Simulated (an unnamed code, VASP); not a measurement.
# Cross-check of WS2 between VASP and the unnamed code

Wanted: the spread between two codes on one cell, functional and k mesh. The cell is taken from a series of runs on this material, whose earlier steps may have relaxed, scaled, displaced or heated it; both programs get it as it stands.

Method: plane waves, with VASP 6.6.1 beside it; PBEsol, in the unnamed code.

### Step 1. Set-up

The cell holds 3 atoms: 1 W and 2 S. Its edges and angles: a = 3.050 Å, b = 3.050 Å, c = 29.504 Å, α = 90.0°, β = 90.0°, γ = 120.0°. Vacuum lies along c.

### Step 2. The unnamed code: zone-centre phonons, PBEsol

The unnamed code runs on its PAW soft_1 files.

Second derivatives magnify differences that forces hide, and they need a tight electronic threshold.

The input, input.yaml:

```yaml
crystal:
  lattice:
    - [3.0500110795, 0.0, 0.0]
    - [-1.5250055397, 2.6413870767, 0.0]
    - [0.0, 0.0, 29.504]
  atoms:
    - { symbol: W, position: [0.0, 0.0, 0.3389370933] }
    - { symbol: S, position: [0.3333333333, 0.6666666667, 0.3946648562] }
    - { symbol: S, position: [0.6666666667, 0.3333333333, 0.2832093304] }
  periodic: [true, true, false]
kpoints:
  mp_grid: { grid: [15, 15, 1] }
hamiltonian:
  xc: pbesol
  pseudopotentials: { kind: paw, paw: { folder: soft_1 }, xc_functional: pbe }
scf:
  occupations: { method: methfessel_paxton, width: 0.2 }
output:
  eigenvalues: true
phonons:
  method: dfpt
```

Started as:

```console
> dft run input.yaml --threads 4 --pin off --max-ram 16384MiB --backend cpu --events-out ev --progress --plain --runs-dir out
```

Numbers of over 12 decimals in the logs are rounded to 6 here.

What it wrote:

```text
Warning: crystal.symmetry: narrowed to the stabiliser of the run's FFT grids — unitary ops 12 → 6. A phonons.method: dfpt run fills in the rows of the dynamical matrix that it does not solve by its symmetry operations, which is exact only for operations that map its FFT grids onto themselves: filled in by any other, the frequencies could depend on the order in which like atoms are typed, or, by more than the grids' own error, on where the crystal sits among the grids' points. Excluded: 6 operations. The run can therefore solve more perturbations, solve them on more k-points, or both, and cost more. [rest of the remark cut]
Engine: dft, aarch64-unknown-linux-gnu
Pseudopotentials: kind: paw
Pseudopotential: W, paw, valence charge 14, recommended cutoff 420 eV (normal), soft_1/W.paw
Pseudopotential: S, paw, valence charge 6, recommended cutoff 420 eV (normal), soft_1/S.paw
Functional definition: PBEsol
  exchange = pbesol_x
  correlation = pbesol_c
Crystal: 3 atoms, lattice volume = 237.692 Å³
Basis set: ecut = 420 eV, 4611 PW (Γ), exchange–correlation on 48×48×400 points (8 copies of the dense FFT grid, shifted against one another)
Bands: 17, of which v1, the nominal top of the filled ones, is band 13 counted from 1 (12 counted from 0)
Symmetry: 12 space group operations
k-points: 64 of 225 (irreducible under 2 space group operations, time reversal used)
Non-local potential: W, projectors of the file, l = 0: 3, l = 1: 2, l = 2: 2, l = 3: 1
Non-local potential: S, projectors of the file, l = 0: 2, l = 1: 2, l = 2: 1
PAW form: soft (Blöchl's): semilocal exchange-correlation on the pseudo side does not see the compensation charge
PAW frozen core: W, regenerated for the run's functional, and the local potential with it (the file was generated under x = pbe(κ = 0.804, μ = 0.219515), c = pbe(β = 0.066725))
PAW frozen core: S, regenerated for the run's functional, and the local potential with it (the file was generated under x = pbe(κ = 0.804, μ = 0.219515), c = pbe(β = 0.066725))
PAW one-centre angular grid: W, 590 points (default); XC on 64 Gauss nodes
PAW one-centre angular grid: S, 110 points (default); XC on 64 Gauss nodes
Initial density: superposition of atomic densities (neutral atoms: chi_scale 0, normalization atom)
Initial wavefunctions: pseudopotential atomic-orbital guess
Functional: x = pbesol(κ = 0.804, μ = 0.123457), c = pbesol(β = 0.046)
SCF iter   1: F=—  HF=-12029.525347 eV  |F-HF|=—  |Δ(HF+E_count)|=         —  Δρ=1.95e-2  dr2=1.18e0  ethr=3.10e-3  ⟨swp⟩=16.4  Hψ=12298  notcnv=0
preconditioner: auto → LDOS  [metal: Δε(μ)=0.041 eV  Ē_g=9.031 eV  σ=0.200 eV  W_gap=0.17  n_scr=16 (ndim 8)  ℏωp=10.2 eV  f_vac=0.751  D(μ)=1.20/eV (n_scr^D=8)  β→1.0]
SCF iter   2: F=—  HF=-12029.311964 eV  |F-HF|=—  |Δ(HF+E_count)|=   2.13e-1  S|Δr|=    0.00e0  Δρ=1.23e-2  dr2=6.51e-1  ethr=3.10e-3  ⟨swp⟩=4.9  Hψ=4161  notcnv=0
SCF iter   3: F=—  HF=-12029.108956 eV  |F-HF|=—  |Δ(HF+E_count)|=   2.03e-1  S|Δr|=    0.00e0  Δρ=1.50e-3  dr2=1.28e-2  ethr=2.51e-3  ⟨swp⟩=3.4  Hψ=2733  notcnv=0
SCF iter   4: F=—  HF=-12029.109668 eV  |F-HF|=—  |Δ(HF+E_count)|=   7.12e-4  S|Δr|=    0.00e0  Δρ=8.77e-4  dr2=2.70e-3  ethr=4.91e-5  ⟨swp⟩=3.3  Hψ=2611  notcnv=0
SCF iter   5: F=—  HF=-12029.109096 eV  |F-HF|=—  |Δ(HF+E_count)|=   5.72e-4  S|Δr|=    0.00e0  Δρ=2.26e-4  dr2=6.49e-5  ethr=1.04e-5  ⟨swp⟩=3.5  Hψ=2349  notcnv=0
SCF iter   6: F=—  HF=-12029.109134 eV  |F-HF|=—  |Δ(HF+E_count)|=   3.84e-5  S|Δr|=    0.00e0  Δρ=5.13e-5  dr2=4.59e-6  ethr=2.49e-7  ⟨swp⟩=4.0  Hψ=2815  notcnv=0
SCF iter   7: F=—  HF=-12029.109138 eV  |F-HF|=—  |Δ(HF+E_count)|=   3.70e-6  S|Δr|=    0.00e0  Δρ=1.85e-5  dr2=6.76e-7  ethr=1.77e-8  ⟨swp⟩=3.9  Hψ=2816  notcnv=0
SCF iter   8: F=—  HF=-12029.109101 eV  |F-HF|=—  |Δ(HF+E_count)|=   3.70e-5  S|Δr|=    0.00e0  Δρ=2.50e-6  dr2=1.26e-8  ethr=2.60e-9  ⟨swp⟩=2.8  Hψ=2251  notcnv=0
SCF iter   9: F=—  HF=-12029.109101 eV  |F-HF|=—  |Δ(HF+E_count)|=   2.85e-8  S|Δr|=    0.00e0  Δρ=5.54e-7  dr2=3.96e-10  ethr=4.85e-11  ⟨swp⟩=4.0  Hψ=2869  notcnv=0
SCF iter  10: F=—  HF=-12029.109101 eV  |F-HF|=—  |Δ(HF+E_count)|=  2.47e-10  S|Δr|=    0.00e0  Δρ=8.46e-8  dr2=1.02e-11  ethr=1.52e-12  ⟨swp⟩=3.7  Hψ=2692  notcnv=0
SCF iter  11: F=-12029.109101 eV  HF=-12029.109101 eV  |F-HF|=5.46e-12  |Δ(HF+E_count)|=  4.18e-10  S|Δr|=    0.00e0  Δρ=5.58e-9  dr2=6.02e-14  ethr=1.00e-12  ⟨swp⟩=15.6  Hψ=9730  notcnv=0
SCF 1 converged in 11 iterations: F = -12029.109101 eV  dr2 = 6.02e-14
  greatest PAW one-centre occupation: 0.999 electrons in one spin orbital (limit 2), on the W atom at site 0 (counted from 0), in its partial waves of l = 0
DFPT response loops at Γ: preconditioner auto → none (partly filled bands, converged f_vac=0.757); β = 0.50; Broyden in place of MSR1
SCF converged after 11 iterations
Stability not checked: this state was not tested for a lower state beside it, because cold or Methfessel-Paxton smearing, or corrected tetrahedra, fill the levels in a way that the test cannot read (fill_not_monotonic; see scf.lower_state_search)
Free energy (F): -12029.109101 eV
Harris-Foulkes:  -12029.109101 eV  (|F-HF|=5.46e-12)
Internal energy: -12029.109521 eV  (E = F + TS)
E sigma→0 (E₀):  -12029.109206 eV
Entropy (-TS):   0.000420 eV (0.140 meV/atom)
Fermi energy:    -4.920692 eV
Step filling:    the computed levels leave a gap of 0.0000 eV = 0.0 smearing widths at the electron count; against every level under it full and every level over it empty, smearing changes F+E_penalty+E_count by -0.973 meV and its σ→0 estimate by -1.078 meV
--- Per-component energies (eV) ---
  E_band       = -623.499113
  E_kinetic    = 636.693142
  E_local      = -46255.146271  (includes V_loc(G=0)·N_el)
  E_nonlocal   = 47.049348
  E_hartree    = 22764.742864
  E_xc         = -443.098050
  E_vxc        = -397.827225  (∫ρ·V_xc dr)
  E_paw        = -9635.861514  (= ΣΔE_a)
  E_vpaw       = -183.754010  (= ΣTr[D̂ρ^β])
  E_aug_tail   = 0.000153  (compensation charges beyond the density's cutoff)
  E_ewald      = 20856.165051
  E_core_change = 0.345757  (= ΣΔE_core)
  E_smearing   = 0.000420  (= −TS)
  E_closure    = 0.000000  (closes the sum)
  Σ components = -12029.109101   (vs F -12029.109101, Δ=0.00e0)
--- Band table (eV; the first three rows and the last of 64) ---
  k-point 0: bands = [... 9 lower, -8.5844, -6.4765, -5.4501, -5.4501, -4.7989, -4.7989, -1.2671, -1.2671]
  k-point 1: bands = [... 9 lower, -8.0917, -6.5285, -5.9344, -5.8246, -4.6603, -4.4538, -1.5380, -1.2966]
  k-point 2: bands = [... 9 lower, -7.8950, -7.1744, -6.3253, -6.2801, -4.5945, -4.0302, -1.9908, -1.3240]
  k-point 63: bands = [... 9 lower, -9.5949, -9.2201, -8.1695, -5.3221, -4.6353, -2.5131, -1.9224, -0.2158]
--- Phonons (Γ-DFPT): 6 representative perturbations + reference, on 64 of 225 k-points (Σ response iterations 33) ---
  ASR residual: 1.791e-5 → 0.000e0 eV/Å²; symmetrization residual: 1.369e-5 eV/Å²
  The last average, over the group as it would stand without the narrowing to the FFT grids, took up to 7.189e-7 eV/Å² of the zone centre's force constants
  ASR residual per site (eV/Å²): 1.48e-5 1.79e-5 1.57e-5
  Γ frequencies (cm⁻¹): 0.00 0.00 0.00 250.22 250.22 277.80 277.80 385.81 390.19
  non-analytic LO–TO correction: not included (Born effective charges unavailable; polar crystals: no LO–TO splitting at Γ)
```

It took 62 s on 4 threads of Arm Neoverse V1, shared host; peak memory 1.2 GiB.

[end of part 1 of 2]

[Lines on the potential files, build, host, timing and source positions are cut from VASP's logs without a mark.]

[Logs are printed without paths, hosts, clocks, repeated set-up lines and the standing remarks that a program may print on its own settings, such as how far it seeks lower states.]

[Hosts, paths, dates, database ids (printed as entryN), source tags and the programs' standing remarks are cut or masked in the printed files.]

[VASP runs that did not converge can be left out without a line of their own.]
